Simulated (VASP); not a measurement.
# Al2Si (P4/mmm) in VASP: notebook, part 3 of 3

VASP 6.6.1.

### 6 Single point, PBE

This run uses another cell than the first one, of 15.71 Å³/atom, 0.971 times its volume.

Contents of INCAR:

```
SYSTEM = Al2Si
  PREC = Accurate
  ENCUT = 520
  EDIFF = 1E-6
  ISMEAR = 0
  SIGMA = 0.1
  LREAL = .FALSE.
  LASPH = .TRUE.
  NELM = 100
  ALGO = Fast
  ISIF = 2
  LWAVE = .FALSE.
  LCHARG = .TRUE.
  GGA = PE
  LELF = .TRUE.
  LVHAR = .TRUE.
  NBANDS = 19
```

Contents of KPOINTS:

```
Automatic mesh
0
G
  14 14 4
  0 0 0
```

Contents of POSCAR:

```
Al2Si
1.0
    2.8251251811      0.0000000000      0.0000000000
    0.0000000000      2.8251251811      0.0000000000
    0.0000000000      0.0000000000     11.8079110569
Al Si
4 2
Direct
    0.0000000000      0.0000000000      0.8268858277
    0.0000000000      0.0000000000      0.1731141723
    0.0000000000      0.0000000000      0.5000000000
    0.5000000000      0.5000000000      0.0000000000
    0.5000000000      0.5000000000      0.3370585294
    0.5000000000      0.5000000000      0.6629414706
```

Potentials or basis: VASP PAW PBE potentials, release 64 (Al, Si).

The run is started by

```console
> cat potpaw_PBE.64/Al/POTCAR potpaw_PBE.64/Si/POTCAR > POTCAR
> mpirun -np 1 vasp_std > vasp.out
```

OUTCAR:

```text
SYSTEM = Al2Si
   PREC = Accurate
   ENCUT = 520
   EDIFF = 1E-6
   ISMEAR = 0
   LREAL = .FALSE.
   LASPH = .TRUE.
   NELM = 100
   ISIF = 2
   GGA = PE

 ion  position               nearest neighbor table
   1  0.000  0.000  0.827-   6 2.78   6 2.78   6 2.78   6 2.78   4 2.86   4 2.86   4 2.86   4 2.86

   2  0.000  0.000  0.173-   5 2.78   5 2.78   5 2.78   5 2.78   4 2.86   4 2.86   4 2.86   4 2.86

   3  0.000  0.000  0.500-   5 2.77   6 2.77   5 2.77   6 2.77   5 2.77   6 2.77   5 2.77   6 2.77

   4  0.500  0.500  0.000-   2 2.86   2 2.86   2 2.86   2 2.86   1 2.86   1 2.86   1 2.86   1 2.86

   5  0.500  0.500  0.337-   3 2.77   3 2.77   3 2.77   3 2.77   2 2.78   2 2.78   2 2.78   2 2.78

   6  0.500  0.500  0.663-   3 2.77   3 2.77   3 2.77   3 2.77   1 2.78   1 2.78   1 2.78   1 2.78

  LATTYP: Found a simple tetragonal cell.
 ALAT       =     2.8251251811
 C/A-ratio  =     4.1796063183

  Lattice vectors:

 A1 = (   2.8251251811,   0.0000000000,   0.0000000000)
 A2 = (   0.0000000000,   2.8251251811,   0.0000000000)
 A3 = (   0.0000000000,   0.0000000000,  11.8079110569)

Analysis of symmetry for initial positions (statically):
=====================================================================
 Subroutine PRICEL returns:
 Original cell was already a primitive cell.

 Routine SETGRP: Setting up the symmetry group for a
 simple tetragonal supercell.

 Subroutine GETGRP returns: Found 16 space group operations
 (whereof 16 operations were pure point group operations)
 out of a pool of 16 trial point group operations.

The static configuration has the point symmetry D_4h.

Analysis of symmetry for dynamics (positions and initial velocities):
=====================================================================
 Subroutine PRICEL returns:
 Original cell was already a primitive cell.

 Routine SETGRP: Setting up the symmetry group for a
 simple tetragonal supercell.

 Subroutine GETGRP returns: Found 16 space group operations
 (whereof 16 operations were pure point group operations)
 out of a pool of 16 trial point group operations.

The dynamic configuration has the point symmetry D_4h.

 Subroutine INISYM returns: Found 16 space group operations
 (whereof 16 operations are pure point group operations),
 and found     1 'primitive' translations

----------------------------------------------------------------------------------------

                                     Primitive cell

  volume of cell :      94.2429

  direct lattice vectors                    reciprocal lattice vectors
     2.825125181  0.000000000  0.000000000     0.353966616  0.000000000  0.000000000
     0.000000000  2.825125181  0.000000000     0.000000000  0.353966616  0.000000000
     0.000000000  0.000000000 11.807911057     0.000000000  0.000000000  0.084688985

  length of vectors
     2.825125181  2.825125181 11.807911057     0.353966616  0.353966616  0.084688985

  position of ions in fractional coordinates (direct lattice)
     0.000000000  0.000000000  0.826885828
     0.000000000  0.000000000  0.173114172
     0.000000000  0.000000000  0.500000000
     0.500000000  0.500000000  0.000000000
[... 32 lines left out ...]

 Subroutine IBZKPT returns following result:
 ===========================================

 Found    108 irreducible k-points:

 Following reciprocal coordinates:
            Coordinates               Weight
  0.000000  0.000000  0.000000      1.000000
  0.071429  0.000000  0.000000      4.000000
  0.142857  0.000000  0.000000      4.000000
  0.214286  0.000000  0.000000      4.000000
  0.285714  0.000000  0.000000      4.000000
  0.357143  0.000000  0.000000      4.000000
[... 16 lines left out ...]
  0.285714  0.214286  0.000000      8.000000
  0.357143  0.214286  0.000000      8.000000
 [... further k-points ...]
   k-points           NKPTS =    108   k-points in BZ     NKDIM =    108   number of bands    NBANDS=     19
   number of dos      NEDOS =    301   number of ions     NIONS =      6
   total plane-waves  NPLWV =  51840
   dimension x,y,z NGX =    24 NGY =   24 NGZ =   90
   dimension x,y,z NGXF=    48 NGYF=   48 NGZF=  180
   ions per type =               4   2
   NGX,Y,Z   is equivalent  to a cutoff of  14.12, 14.12, 12.67 a.u.
   NGXF,Y,Z  is equivalent  to a cutoff of  28.25, 28.25, 25.34 a.u.
 SYSTEM =  Al2Si
   PREC   = accura    normal or accurate (medium, high low for compatibility)
   ISTART =      0    job   : 0-new  1-cont  2-samecut
   ICHARG =      2    charge: 1-file 2-atom 10-const
   ISPIN  =      1    spin polarized calculation?
   LNONCOLLINEAR =      F non collinear calculations
   LSORBIT =      F    spin-orbit coupling
   LASPH  =      T    aspherical Exc in radial PAW
   ENCUT  =  520.0 eV  38.22 Ry    6.18 a.u.   5.25  5.25 21.95*2*pi/ulx,y,z
   NELM   =    100;   NELMIN=  2; NELMDL= -5     # of ELM steps
   EDIFF  = 0.1E-05   stopping-criterion for ELM
   LREAL  =      F    real-space projection
   EDIFFG = 0.1E-04   stopping-criterion for IOM
   NSW    =      0    number of steps for IOM
   IBRION =     -1    ionic relax: 0-MD 1-quasi-New 2-CG
   NFREE  =      0    steps in history (QN), initial steepest desc. (CG)
   ISIF   =      2    stress and relaxation
   ISYM   =      2    0-nonsym 1-usesym 2-fastsym
   POTIM  = 0.5000    time-step for ionic-motion
   TEBEG  =    0.0;   TEEND  =   0.0 temperature during run
   PSTRESS=    0.0 pullay stress
   NELECT =      20.0000    total number of electrons
   NUPDOWN=      -1.0000    fix difference up-down
   EMIN   =  10.00;   EMAX   =-10.00  energy-range for DOS
   EFERMI =   0.00;   METHOD = LEGACY
   ISMEAR =     0;   SIGMA  =   0.10  broadening in eV -4-tet -1-fermi 0-gaus
   EFERMI_NEDOS =   21; number of points for ismear=-14 and -15
   IALGO  =     68    algorithm
   IMIX   =      4    mixing-type and parameters
     AMIX     =   0.40;   BMIX     =  1.00
     AMIX_MAG =   1.60;   BMIX_MAG =  1.00
  volume/ion in A,a.u.               =      15.71       106.00
  Fermi-wavevector in a.u.,A,eV,Ry     =   0.976492  1.845302 12.973653  0.953537
  Thomas-Fermi vector in A             =   2.107115
   LORBIT       =      0    0 simple, 1 ext, 2 COOP (PROOUT), +10 PAW based schemes
   GGA     = PE    functional components
   LHFCALC =     F    Hartree Fock is set to
   AEXX    =    0.0000 exact exchange contribution
   IVDW    =     0    specifies the selected vdW correction
   LEPSILON=     F    determine dielectric tensor
   LRPA    =     F    only Hartree local field effects (RPA)
 non-spin polarized calculation
 RMM-DIIS sequential band-by-band and
 Gauss-broadening in eV      SIGMA  =   0.10
  energy-cutoff  :      520.00
  volume of cell :       94.24
 maximum number of plane-waves:      2588
 NGX is ok and might be reduce to    24
   NGX = 11   NGY = 11   NGZ = 43

 number of electron      20.0000001 magnetization

 Free energy of the ion-electron system (eV)
  ---------------------------------------------------
  ext. energy  EPLUGINS =         0.00000000
  ---------------------------------------------------
  free energy    TOTEN  =       -24.97172023 eV

  energy without entropy =      -24.96208421  energy(sigma->0) =      -24.96690222

 E-fermi :   8.8307     XC(G=0): -10.5327

 val. band max:        8.8224552120   @ k =   0.2857   0.2143   0.0000
 cond. band min:       8.8583987956   @ k =   0.4286   0.0714   0.5000
 fundamental gap:      0.0359435835
 Fermi energy:         8.8306619017

 k-point     1 :       0.0000    0.0000    0.0000
  band No.  band energies     occupation
      1      -3.9869      2.00000
      2      -3.1748      2.00000
      3      -1.8095      2.00000
      4       0.7267      2.00000
      5       0.8183      2.00000
      6       5.1299      2.00000
[... 505 lines left out ...]
      6       4.3111      2.00000
[... 11 lines left out ...]
     18      13.8558      0.00000
     19      14.2498      0.00000

 [... further k-points ...]
[... 5 lines left out ...]
  --------------------------------------------------------------------------------------
  -------------------------------------------------------------------------------------
  Total       -0.0220772     -0.0220772     -0.0286992      0.0000000      0.0000000      0.0000000
  in kB       -0.3753245     -0.3753245     -0.4879018      0.0000000      0.0000000      0.0000000
  external PRESSURE =      -0.4128503 kB  Pullay stress =       0.0000000 kB

 VOLUME and BASIS-vectors are now :
 -----------------------------------------------------------------------------
  energy-cutoff  :      520.00
  volume of cell :       94.24
      direct lattice vectors                 reciprocal lattice vectors
     2.825125181  0.000000000  0.000000000     0.353966616  0.000000000  0.000000000
     0.000000000  2.825125181  0.000000000     0.000000000  0.353966616  0.000000000
     0.000000000  0.000000000 11.807911057     0.000000000  0.000000000  0.084688985

 POSITION                                       TOTAL-FORCE (eV/Angst)
 -----------------------------------------------------------------------------------
      0.00000      0.00000      9.76379         0.000000      0.000000     -0.001383
      0.00000      0.00000      2.04412         0.000000      0.000000      0.001383
      0.00000      0.00000      5.90396         0.000000      0.000000     -0.000000
      1.41256      1.41256      0.00000         0.000000      0.000000     -0.000000
      1.41256      1.41256      3.97996         0.000000     -0.000000      0.000056
      1.41256      1.41256      7.82795        -0.000000      0.000000     -0.000056
 -----------------------------------------------------------------------------------
    total drift:                               -0.000000     -0.000000     -0.000000

  FREE ENERGIE OF THE ION-ELECTRON SYSTEM (eV)
  ---------------------------------------------------
  free  energy   TOTEN  =       -24.9717202265 eV

  energy  without entropy=      -24.9620842054  energy(sigma->0) =      -24.96690222
```

Run time: 80 s. Hardware: 1 thread of Intel Xeon Platinum 8559C (Emerald Rapids), shared host; peak memory 0.31 GiB.

What came out:

```yaml
Free_energy: -24.9717 eV
Pressure: 0.0 GPa
Band_gap_on_the_k_mesh: zero (band 10 reaches 12.70 eV, above the bottom of band 11 at 7.50 eV)
```

### 7 The runs side by side

```tsv
task	cell	k mesh	cutoff (eV)	gap on the mesh (eV)	pressure (GPa)	relaxed volume (Å³/atom)	largest force (eV/Å)
single point	a = 3.140, b = 3.140, c = 9.838 Å, 6 atoms	6 × 6 × 2	520	none	-0.1	-	-
relaxation of cell and atoms	relaxed from a = 2.994, b = 2.994, c = 8.919 Å, 6 atoms	6 × 6 × 2	600	-	0.0	16.15	0.01
single point	a = 2.936, b = 2.936, c = 11.014 Å, 6 atoms	12 × 12 × 4	520	none	-0.1	-	-
relaxation of cell and atoms	relaxed from a = 2.851, b = 2.851, c = 11.621 Å, 6 atoms	6 × 6 × 2	600	-	0.0	15.67	0.01
single point	a = 2.825, b = 2.825, c = 11.808 Å, 6 atoms	14 × 14 × 4	520	none	0.0	-	-
```

Alike in all rows: level PBE; potentials or basis VASP PAW PBE potentials, release 64 (Al, Si); no spin polarisation; smearing gaussian 0.1 eV.

Caveats: some runs use coarse meshes; the bands computed are all filled at some k points, so no gap is given (some runs); the volume moved by over 15 % at a fixed basis, so the end points are rough (some runs).

Absolute energies hang on the potentials; compare differences alone.

The «fundamental gap» in VASP's log is the distance between the sampled levels on either side of the Fermi energy, which even a metal has on a finite mesh.

A second look at the settings:

The output of one of the VASP runs behind these results (Al2Si, PBE, 6×6×2 mesh; its input isn't in this part, but step 7 uses its results) holds a warning:

```
Your highest band is occupied at some k-points! Unless you are
performing a calculation for an insulator or semiconductor, without
unoccupied bands, you have included TOO FEW BANDS!! Please increase
the parameter NBANDS in file INCAR to ensure that the highest band
is unoccupied at all k-points. It is always recommended to include
a few unoccupied bands to accelerate the convergence of
molecular-dynamics runs (even for insulators or semiconductors),
since the presence of unoccupied bands improves wavefunction
prediction and helps to suppress 'band-crossings'.
```

With 14 bands the highest one wasn't always empty. A run without an empty band can't tell whether further states should be occupied, and if they should, its results are off.

So the calculation was run again with this line in the INCAR, all else as before:

```
NBANDS = 20
```

The warning no longer appears.

|  | first run | second run |
| --- | --- | --- |
| energy per atom, σ → 0 (eV) | -4.1312 | -4.1388 |
| relaxed volume per atom (Å³) | 16.15 | 16.16 |

With the change the energy per atom falls by 0.0076 eV. As far as this setting goes, the second run's values are the better ones. But the second run ends far from its input cell, whose plane waves it kept, so it should be relaxed again from there. The other settings and the input cell are as before, and weren't tested.

Both runs used VASP 6.6.1, the later one in a build with local bug fixes that don't change this comparison. The second took 100 s on one core of an Intel Xeon 6975P-C, on a shared host.
